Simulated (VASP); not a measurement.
# TlInTe2: input slips in a phonon run and what they do, part 2 of 3

Aim: see how common mistakes in a phonon run show up, on TlInTe2. The starting structure is a measured crystal structure from the Crystallography Open Database.

VASP 6.6.1.

## (2) Reference modes (continued)

Level of this step: LDA; plane waves and PAW (Tl_d, Te, In_d) (VASP).

From OUTCAR (step 2):

```text
ion  position               nearest neighbor table
   1  0.750  0.750  0.000-   4 3.50   6 3.50   3 3.50   3 3.50   5 3.50   5 3.50   6 3.50   4 3.50
                             2 3.52   2 3.52
   2  0.250  0.250  0.000-   4 3.50   6 3.50   5 3.50   5 3.50   3 3.50   3 3.50   6 3.50   4 3.50
                             1 3.52   1 3.52
   3  0.814  0.686  0.500-   7 2.81   8 2.81   2 3.50   1 3.50   1 3.50   2 3.50
   4  0.314  0.814  0.128-   7 2.81   8 2.81   2 3.50   1 3.50   1 3.50   2 3.50
   5  0.186  0.314  0.500-   7 2.81   8 2.81   1 3.50   2 3.50   2 3.50   1 3.50
   6  0.686  0.186  0.872-   8 2.81   7 2.81   2 3.50   1 3.50   1 3.50   2 3.50
   7  0.250  0.750  0.500-   4 2.81   6 2.81   5 2.81   3 2.81   8 3.52   8 3.52
   8  0.750  0.250  0.500-   6 2.81   4 2.81   5 2.81   3 2.81   7 3.52   7 3.52

  LATTYP: Found a body centered tetragonal cell.
 ALAT       =     8.2977649330
 C/A-ratio  =     0.8493300418

 Subroutine GETGRP returns: Found 16 space group operations
 (whereof  8 operations were pure point group operations)

The static configuration has the point symmetry C_4h.
 The point group associated with its full space group is D_4h.

 Found     13 irreducible k-points:

   k-points           NKPTS =     13   k-points in BZ     NKDIM =     13   number of bands    NBANDS=     47

   dimension x,y,z NGX =    48 NGY =   48 NGZ =   48
   dimension x,y,z NGXF=    96 NGYF=   96 NGZF=   96

   ENCUT  =  450.0 eV  33.07 Ry    5.75 a.u.  11.84 11.84 11.84*2*pi/ulx,y,z

   NELECT =      76.0000    total number of electrons

 k-points in reciprocal lattice and weights: Automatic mesh
   0.00000000  0.00000000  0.00000000       0.016
   0.25000000 -0.00000000  0.00000000       0.125
   0.50000000 -0.00000000  0.00000000       0.062
   0.25000000  0.25000000  0.00000000       0.125
   0.50000000  0.25000000  0.00000000       0.250
  -0.25000000  0.25000000  0.00000000       0.062
   0.50000000  0.50000000  0.00000000       0.031
   0.25000000  0.25000000  0.25000000       0.031
  -0.25000000  0.25000000  0.25000000       0.062
   0.50000000  0.50000000  0.25000000       0.062
  -0.25000000  0.50000000  0.25000000       0.125
  -0.25000000 -0.25000000  0.25000000       0.031
   0.50000000  0.50000000  0.50000000       0.016

 average (electrostatic) potential at core
       1 -83.1361       2 -83.1361       3 -88.8408       4 -88.8286       5 -88.8408
       6 -88.8286       7 -94.7951       8 -94.7951

 E-fermi :   6.4246

 k-point     1 :       0.0000    0.0000    0.0000
  band No.  band energies     occupation
    ...
     34       2.7740      2.00000
     35       4.7073      2.00000
     36       4.7195      2.00000
     37       5.3891      2.00000
     38       5.4203      2.00000
     39       7.6943      0.00000
     40       8.6171      0.00000
     41       9.3621      0.00000
     42       9.6755      0.00000
     43       9.7045      0.00000
    ...

 k-point     2 :       0.2500   -0.0000    0.0000
  band No.  band energies     occupation
    ...
     34       4.1922      2.00000
     35       4.4120      2.00000
     36       4.7349      2.00000
     37       4.8958      2.00000
     38       5.3999      2.00000
     39       7.4252      0.00000
     40       8.0912      0.00000
     41       8.5634      0.00000
     42       9.0592      0.00000
     43       9.1187      0.00000
    ...

 k-point     3 :       0.5000   -0.0000    0.0000
  band No.  band energies     occupation
    ...
     34       4.1238      2.00000
     35       4.6641      2.00000
     36       4.6644      2.00000
     37       5.0291      2.00000
     38       5.0369      2.00000
     39       7.2569      0.00000
     40       7.2600      0.00000
     41       8.5073      0.00000
     42       8.5134      0.00000
     43       8.7092      0.00000
    ...

  Total        0.0159123      0.0159123      0.0117921     -0.1268229      0.0000000      0.0000000
  in kB        0.1050783      0.1050783      0.0778701     -0.8374875      0.0000000      0.0000000
  external PRESSURE =       0.0960089 kB  Pullay stress =       0.0000000 kB

  energy-cutoff  :      450.00
  volume of cell :      242.62
      direct lattice vectors                 reciprocal lattice vectors
    -4.148882466  4.148882466  3.523770519     0.000000000  0.120514380  0.141893463
     4.148882466 -4.148882466  3.523770519     0.120514380  0.000000000  0.141893463
     4.148882466  4.148882466 -3.523770519     0.120514380  0.120514380  0.000000000

 POSITION                                       TOTAL-FORCE (eV/Angst)
 -----------------------------------------------------------------------------------
      0.00000      0.00000      5.28566         0.000000     -0.000000     -0.000436
      0.00000      0.00000      1.76189         0.000000     -0.000000     -0.000436
      1.54427      2.60461      3.52377         0.022863     -0.022863     -0.021839
      2.60461     -1.54427      3.52377         0.022726      0.022726     -0.021168
      2.60461      1.54427      0.00000        -0.022863      0.022863     -0.021839
      1.54427      5.69315      0.00000        -0.022726     -0.022726     -0.021168
      4.14888      0.00000      1.74689        -0.000000     -0.000000      0.119617
      0.00000      4.14888      1.76189        -0.000000     -0.000000     -0.032731
 -----------------------------------------------------------------------------------
    total drift:                               -0.000001     -0.000001      0.001163

  FREE ENERGIE OF THE ION-ELECTRON SYSTEM (eV)
  ---------------------------------------------------
  free  energy   TOTEN  =       -30.0148698323 eV

  energy  without entropy=      -30.0148698323  energy(sigma->0) =      -30.01486983

 Eigenvectors and eigenvalues of the dynamical matrix
 ----------------------------------------------------

   1 f  =    5.617386 THz    35.295075 2PiTHz  187.375815 cm-1    23.231630 meV
             X         Y         Z           dx          dy          dz
      0.000000  0.000000  5.285656    -0.000000   -0.000000    0.000000
      0.000000  0.000000  1.761885    -0.000000   -0.000000    0.000000
      1.544272  2.604610  3.523771    -0.222503    0.222503   -0.000000
      2.604610 -1.544272  3.523771    -0.222503   -0.222503   -0.000000
      2.604610  1.544272  0.000000     0.222503   -0.222503   -0.000000
      1.544272  5.693155  0.000000     0.222503    0.222503   -0.000000
      4.148882  0.000000  1.761885     0.000000   -0.000000   -0.549517
      0.000000  4.148882  1.761885    -0.000000   -0.000000    0.549517

   2 f  =    4.795591 THz    30.131587 2PiTHz  159.963697 cm-1    19.832962 meV
[...]
2.604610  1.544272  0.000000     0.234035   -0.195553   -0.000000
      1.544272  5.693155  0.000000    -0.283344   -0.252493   -0.000000
      4.148882  0.000000  1.761885     0.056016    0.508981   -0.000000
      0.000000  4.148882  1.761885     0.056016    0.508981   -0.000000

   3 f  =    4.795591 THz    30.131587 2PiTHz  159.963697 cm-1    19.832962 meV
             X         Y         Z           dx          dy          dz
      0.000000  0.000000  5.285656    -0.027232    0.002997   -0.000000
      0.000000  0.000000  1.761885    -0.027232    0.002997   -0.000000
      1.544272  2.604610  3.523771    -0.252493    0.283344    0.000000
      2.604610 -1.544272  3.523771    -0.195553   -0.234035   -0.000000
      2.604610  1.544272  0.000000    -0.252493    0.283344    0.000000
      1.544272  5.693155  0.000000    -0.195553   -0.234035    0.000000
      4.148882  0.000000  1.761885     0.508981   -0.056016   -0.000000
      0.000000  4.148882  1.761885     0.508981   -0.056016   -0.000000

   4 f  =    4.220001 THz    26.515048 2PiTHz  140.764078 cm-1    17.452514 meV
             X         Y         Z           dx          dy          dz
      0.000000  0.000000  5.285656     0.000000    0.000000   -0.002745
      0.000000  0.000000  1.761885    -0.000000   -0.000000   -0.002745
      1.544272  2.604610  3.523771    -0.000000    0.000000    0.278804
      2.604610 -1.544272  3.523771     0.000000    0.000000    0.278804
      2.604610  1.544272  0.000000     0.000000   -0.000000    0.278804
      1.544272  5.693155  0.000000     0.000000    0.000000    0.278804
      4.148882  0.000000  1.761885     0.000000   -0.000000   -0.586966
      0.000000  4.148882  1.761885    -0.000000    0.000000   -0.586966

   5 f  =    4.159492 THz    26.134862 2PiTHz  138.745733 cm-1    17.202271 meV
             X         Y         Z           dx          dy          dz
      0.000000  0.000000  5.285656     0.005820   -0.022559    0.000000
      0.000000  0.000000  1.761885    -0.005820    0.022559    0.000000
      1.544272  2.604610  3.523771    -0.000000   -0.000000   -0.248727
      2.604610 -1.544272  3.523771    -0.000000   -0.000000    0.421676
      2.604610  1.544272  0.000000    -0.000000    0.000000    0.248727
      1.544272  5.693155  0.000000     0.000000   -0.000000   -0.421676
      4.148882  0.000000  1.761885     0.127320    0.493530    0.000000
      0.000000  4.148882  1.761885    -0.127320   -0.493530   -0.000000

   6 f  =    4.159492 THz    26.134862 2PiTHz  138.745733 cm-1    17.202271 meV
             X         Y         Z           dx          dy          dz
      0.000000  0.000000  5.285656    -0.022559   -0.005820    0.000000
      0.000000  0.000000  1.761885     0.022559    0.005820   -0.000000
      1.544272  2.604610  3.523771     0.000000   -0.000000   -0.421676
      2.604610 -1.544272  3.523771    -0.000000   -0.000000   -0.248727
      2.604610  1.544272  0.000000    -0.000000    0.000000    0.421676
      1.544272  5.693155  0.000000    -0.000000    0.000000    0.248727
      4.148882  0.000000  1.761885    -0.493530    0.127320   -0.000000
      0.000000  4.148882  1.761885     0.493530   -0.127320   -0.000000

   7 f  =    3.756307 THz    23.601571 2PiTHz  125.296903 cm-1    15.534829 meV
             X         Y         Z           dx          dy          dz
      0.000000  0.000000  5.285656     0.000000   -0.000000    0.000000
      0.000000  0.000000  1.761885     0.000000   -0.000000   -0.000000
      1.544272  2.604610  3.523771    -0.353553    0.353553   -0.000000
      2.604610 -1.544272  3.523771     0.353553    0.353553    0.000000
      2.604610  1.544272  0.000000     0.353553   -0.353553   -0.000000
      1.544272  5.693155  0.000000    -0.353553   -0.353553    0.000000
      4.148882  0.000000  1.761885    -0.000000    0.000000    0.000000
      0.000000  4.148882  1.761885     0.000000   -0.000000    0.000000

   8 f  =    3.147699 THz    19.777573 2PiTHz  104.995921 cm-1    13.017829 meV
             X         Y         Z           dx          dy          dz
      0.000000  0.000000  5.285656     0.000000   -0.000000    0.000000
      0.000000  0.000000  1.761885     0.000000   -0.000000   -0.000000
      1.544272  2.604610  3.523771     0.000000    0.000000    0.500000
      2.604610 -1.544272  3.523771     0.000000    0.000000   -0.500000
      2.604610  1.544272  0.000000     0.000000   -0.000000    0.500000
      1.544272  5.693155  0.000000    -0.000000    0.000000   -0.500000
      4.148882  0.000000  1.761885    -0.000000    0.000000   -0.000000
      0.000000  4.148882  1.761885     0.000000   -0.000000    0.000000

   9 f  =    2.543989 THz    15.984354 2PiTHz   84.858339 cm-1    10.521088 meV
             X         Y         Z           dx          dy          dz
      0.000000  0.000000  5.285656    -0.000000   -0.000000   -0.000000
      0.000000  0.000000  1.761885    -0.000000   -0.000000   -0.000000
      1.544272  2.604610  3.523771    -0.274759    0.274759   -0.000000
      2.604610 -1.544272  3.523771    -0.274759   -0.274759   -0.000000
      2.604610  1.544272  0.000000     0.274759   -0.274759   -0.000000
      1.544272  5.693155  0.000000     0.274759    0.274759   -0.000000
      4.148882  0.000000  1.761885    -0.000000   -0.000000    0.445007
      0.000000  4.148882  1.761885    -0.000000   -0.000000   -0.445007

  10 f  =    2.299609 THz    14.448868 2PiTHz   76.706692 cm-1     9.510413 meV
             X         Y         Z           dx          dy          dz
      0.000000  0.000000  5.285656     0.000000    0.000000    0.482998
      0.000000  0.000000  1.761885    -0.000000    0.000000   -0.482998
      1.544272  2.604610  3.523771     0.258221    0.258221   -0.000000
      2.604610 -1.544272  3.523771     0.258221   -0.258221    0.000000
      2.604610  1.544272  0.000000    -0.258221   -0.258221   -0.000000
      1.544272  5.693155  0.000000    -0.258221    0.258221   -0.000000
      4.148882  0.000000  1.761885    -0.000000    0.000000   -0.000000
      0.000000  4.148882  1.761885    -0.000000    0.000000    0.000000

  11 f  =    2.291560 THz    14.398294 2PiTHz   76.438202 cm-1     9.477125 meV
             X         Y         Z           dx          dy          dz
      0.000000  0.000000  5.285656     0.000000    0.000000   -0.000000
      0.000000  0.000000  1.761885     0.000000    0.000000    0.000000
      1.544272  2.604610  3.523771    -0.353553   -0.353553   -0.000000
      2.604610 -1.544272  3.523771     0.353553   -0.353553    0.000000
    [... 144 further lines ...]
      1.544272  5.693155  0.000000    -0.000000    0.000000   -0.330696
      4.148882  0.000000  1.761885    -0.000000    0.000000   -0.312151
      0.000000  4.148882  1.761885    -0.000000    0.000000   -0.312151

 ELASTIC MODULI CONTR FROM IONIC RELAXATION (kBar)
 Direction    XX          YY          ZZ          XY          YZ          ZX
 --------------------------------------------------------------------------------
 XX        -161.6475   -143.8163   -156.6850      0.0000      0.0000     -0.0000
 YY        -143.8163   -161.6475   -156.6850      0.0000      0.0000      0.0000
 ZZ        -156.6850   -156.6850   -160.7403      0.0000      0.0000     -0.0000
 XY          -0.0000      0.0000      0.0000   -180.9624      0.0000      0.0000
 YZ           0.0000      0.0000      0.0000     -0.0000   -183.2652     -0.0000
 ZX          -0.0000     -0.0000     -0.0000     -0.0000     -0.0000   -183.2652
 --------------------------------------------------------------------------------

 total charge
# of ion       s       p       d       tot
------------------------------------------
    1        1.273   0.234   9.653  11.160
    2        1.273   0.234   9.653  11.160
    3        1.391   1.987   0.026   3.404
    4        1.391   1.987   0.026   3.404
    5        1.391   1.987   0.026   3.404
    6        1.391   1.987   0.026   3.404
    7        0.876   0.663   9.890  11.429
    8        0.876   0.663   9.890  11.429
--------------------------------------------------
tot          9.862   9.742  39.189  58.793

[... 3 further parts left out ...]
```

The last energy, forces, stress and levels in OUTCAR belong to the last displaced cell, not to the cell of POSCAR.

Reference: the zone-centre modes are at the top B2g (2) 187.4, Eu (2) 160.0, A2u (2) 140.8, Eg (3) 138.7 cm⁻¹, at the bottom Eu (1) 39.7, Eg (1) 32.4, A2u (1) 23.6, A2g 1.9 cm⁻¹, with 4 more of the listed ones between (levels within 1 cm⁻¹ of another are left out).

## (3) Modes with a cutoff far too low

A slip made on purpose: a cutoff far too low. Against step 2 the input has ENCUT = 130 (also changed: NELM).

INCAR

```
SYSTEM = TlInTe2
PREC = Accurate
ENCUT = 130
EDIFF = 1E-08
NELM = 60
ISMEAR = 0
SIGMA = 0.03
LREAL = .FALSE.
ALGO = Normal
GGA = CA
NBANDS = 47
LORBIT = 11
LWAVE = .FALSE.
LCHARG = .FALSE.
KPAR = 8
IBRION = 6
NFREE = 2
POTIM = 0.015
NSW = 1
ISIF = 2
```

POSCAR

```
TlInTe2
1.0
   -4.1488824665      4.1488824665      3.5237705188
    4.1488824665     -4.1488824665      3.5237705188
    4.1488824665      4.1488824665     -3.5237705188
Tl Te In
2 4 2
Direct
    0.7500000000      0.7500000000      0.0000000000
    0.2500000000      0.2500000000      0.0000000000
    0.8138929757      0.6861070243      0.5000000000
    0.3138929757      0.8138929757      0.1277859516
    0.1861070243      0.3138929757      0.5000000000
    0.6861070243      0.1861070243      0.8722140484
    0.2500000000      0.7500000000      0.5000000000
    0.7500000000      0.2500000000      0.5000000000
```

KPOINTS

```
Automatic mesh
0
Gamma
4 4 4
0 0 0
```

Potentials, in the order of the species: Tl_d, Te and In_d (LDA family, release 64).

Launch:

```console
mpirun -np 8 vasp_std
```

Output:

```text
[banner, memory and clock lines left out]
running    8 mpi-ranks, on    1 nodes
[...]
[... a notice as in an earlier step ...]

 LDA part: xc-table for (Slater(with rela. corr.)+CA(PZ))
 , standard interpolation
 POSCAR, INCAR and KPOINTS ok, starting setup
[...]
entering main loop
       N       E                     dE             d eps       ncg     rms          rms(c)
DAV:   1     0.221850341949E+03    0.22185E+03   -0.17347E+04  1542   0.477E+02
DAV:   2     0.785597967058E+01   -0.21399E+03   -0.20843E+03  1380   0.159E+02
DAV:   3    -0.633272709639E+00   -0.84893E+01   -0.84083E+01  1429   0.299E+01
DAV:   4    -0.726742027295E+00   -0.93469E-01   -0.93416E-01  1345   0.307E+00
[...]
DAV:  14     0.923472197397E+01   -0.11711E-06   -0.98154E-07  1301   0.315E-03    0.121E-02
DAV:  15     0.923472199291E+01    0.18931E-07   -0.57987E-08  1175   0.116E-03    0.650E-03
DAV:  16     0.923472198527E+01   -0.76379E-08   -0.25779E-08  1052   0.574E-04
   1 F= 0.92347220E+01 E0= 0.92347220E+01  d E =-.342348E-14
[... from here on, the cycles between the ionic steps are left out ...]
   2 F= 0.92347385E+01 E0= 0.92347385E+01  d E =-.386987E-14
   3 F= 0.92347386E+01 E0= 0.92347386E+01  d E =-.387536E-14
   4 F= 0.92348770E+01 E0= 0.92348770E+01  d E =-.336971E-14
   5 F= 0.92348770E+01 E0= 0.92348770E+01  d E =-.336967E-14
   6 F= 0.92354850E+01 E0= 0.92354850E+01  d E =-.254102E-14
   7 F= 0.92349812E+01 E0= 0.92349812E+01  d E =-.704637E-16
   8 F= 0.92352227E+01 E0= 0.92352227E+01  d E =-.382418E-14
   9 F= 0.92352227E+01 E0= 0.92352227E+01  d E =-.382882E-14
  10 F= 0.92351739E+01 E0= 0.92351739E+01  d E =-.383131E-14
  11 F= 0.92351744E+01 E0= 0.92351744E+01  d E =-.380183E-14
  12 F= 0.92364357E+01 E0= 0.92364357E+01  d E =-.867763E-15
  13 F= 0.92364364E+01 E0= 0.92364364E+01  d E =-.867579E-15
 Finite differences progress:
  Degree of freedom:   6/  6
  Displacement:        2/  2
  Total:              12/ 12
```

Elapsed: 55 s, on 8 MPI ranks of Intel Xeon Platinum 8124M at 3.00GHz (Skylake/Cascade Lake), shared host; peak memory 1.8 GiB.

OUTCAR, selected parts (step 3):

```text
  Total     -360.6374854   -360.6374854   -359.6087707     -0.1307787      0.0000000      0.0000000
  in kB    -2381.5054279  -2381.5054279  -2374.7122084     -0.8636098      0.0000000      0.0000000
  external PRESSURE =   -2379.2410214 kB  Pullay stress =       0.0000000 kB

 POSITION                                       TOTAL-FORCE (eV/Angst)
 -----------------------------------------------------------------------------------
      0.00000      0.00000      5.28566         0.000000      0.000000      0.002213
      0.00000      0.00000      1.76189         0.000000      0.000000      0.002213
      1.54427      2.60461      3.52377         0.007082     -0.007082     -0.022555
      2.60461     -1.54427      3.52377         0.039773      0.039773     -0.022422
      2.60461      1.54427      0.00000        -0.007082      0.007082     -0.022555
      1.54427      5.69315      0.00000        -0.039773     -0.039773     -0.022422
      4.14888      0.00000      1.74689        -0.000000     -0.000000      0.230364
      0.00000      4.14888      1.76189        -0.000000     -0.000000     -0.144837
 -----------------------------------------------------------------------------------
    total drift:                                0.000002      0.000002      0.004993

  FREE ENERGIE OF THE ION-ELECTRON SYSTEM (eV)
  ---------------------------------------------------
  free  energy   TOTEN  =         9.2364364354 eV

  energy  without entropy=        9.2364364354  energy(sigma->0) =        9.23643644

[... 1 part as in an earlier step ...]

[... 2 further parts left out ...]
[key lines of the parts left out:]
E-fermi :   6.1420
```

The last energy, forces and stress in OUTCAR belong to the last displaced cell, not to that of POSCAR.

With a cutoff far too low the compared modes are at the top B2g (2) 252.2, Eu (2) 163.7 cm⁻¹, at the bottom A2u (1) -23.3, Eg (1) -47.0 cm⁻¹, with 8 more of the listed ones between; Eg (1), real with the reference, turns imaginary. Imaginary, given as negative numbers: Eg (2), Eg (1) and A2u (1).

## A fault in the set-up: too coarse a k mesh for the modes

The reference modes, of the phonon run of TlInTe2 at LDA with ENCUT = 450, a volume of 30.33 Å³ an atom, a 4×4×4 mesh, PREC = Accurate and EDIFF = 1e-08, come from a 4×4×4 mesh. Force constants can need a much denser mesh than the energy does, above all for a soft mode, which is a small difference of large terms, or where a displacement moves states near the Fermi level. VASP doesn't warn of that.

Below, "first run" is the phonon run of TlInTe2 at LDA with ENCUT = 450, a volume of 30.33 Å³ an atom, a 4×4×4 mesh, PREC = Accurate and EDIFF = 1e-08. The reruns have denser meshes. Changes from the first run's INCAR to the rerun's:

```diff
-KPAR = 8
+KPAR = 2
```

The rerun's KPOINTS:

```
Automatic mesh
0
Gamma
10 10 10
0 0 0
```

KPAR sets how the ranks divide the work, and VASP may round the number of bands up to suit it. The runs side by side (optical modes are numbered from each first run's own lowest and followed by their patterns; imaginary ones are negative):

| run | k mesh | optical mode 1 (cm⁻¹) | optical mode 2 (cm⁻¹) | optical mode 16 (cm⁻¹) | wall time |
| --- | --- | --- | --- | --- | --- |
| first run | 4×4×4 | 1.9 | 23.6 | 138.7 | 4.8 min on 8 ranks |
| the same again | 4×4×4 | 1.9 | 23.6 | 138.7 | 3.9 min on 8 ranks |
| test | 6×6×6 | 20.0 | 24.0 | 138.2 | 11 min on 8 ranks |
| test | 8×8×8 | 22.1 | 24.0 | 138.3 | 27 min on 16 ranks |
| rerun | 10×10×10 | 20.2 | 24.0 | 138.2 | 33 min on 16 ranks |

The last three rows agree within 2.2 cm⁻¹, so the tabulated values have converged to about that. The first run was on 8 MPI ranks of Intel Xeon Platinum 8124M at 3.00GHz (Skylake/Cascade Lake), shared host. The later ones used another build of VASP 6.6.1, on AMD EPYC (Zen 3 and Zen 4) in virtual machines on shared hosts, so their times compare only roughly.

Optical mode 1 goes from 1.9 to 20.2 cm⁻¹. The rerun replaces the reference's values. Runs above that weren't repeated still carry their own mesh's error, and shouldn't be taken as converged.

[end of part 2 of 3]

[Lines on the potential files, build, host, timing and source positions are cut from VASP's logs without a mark.]

[Logs are printed without paths, hosts, clocks, repeated set-up lines and the standing remarks that a program may print on its own settings, such as how far it seeks lower states.]

[Hosts, paths, dates, database ids (printed as entryN), source tags and the programs' standing remarks are cut or masked in the printed files.]
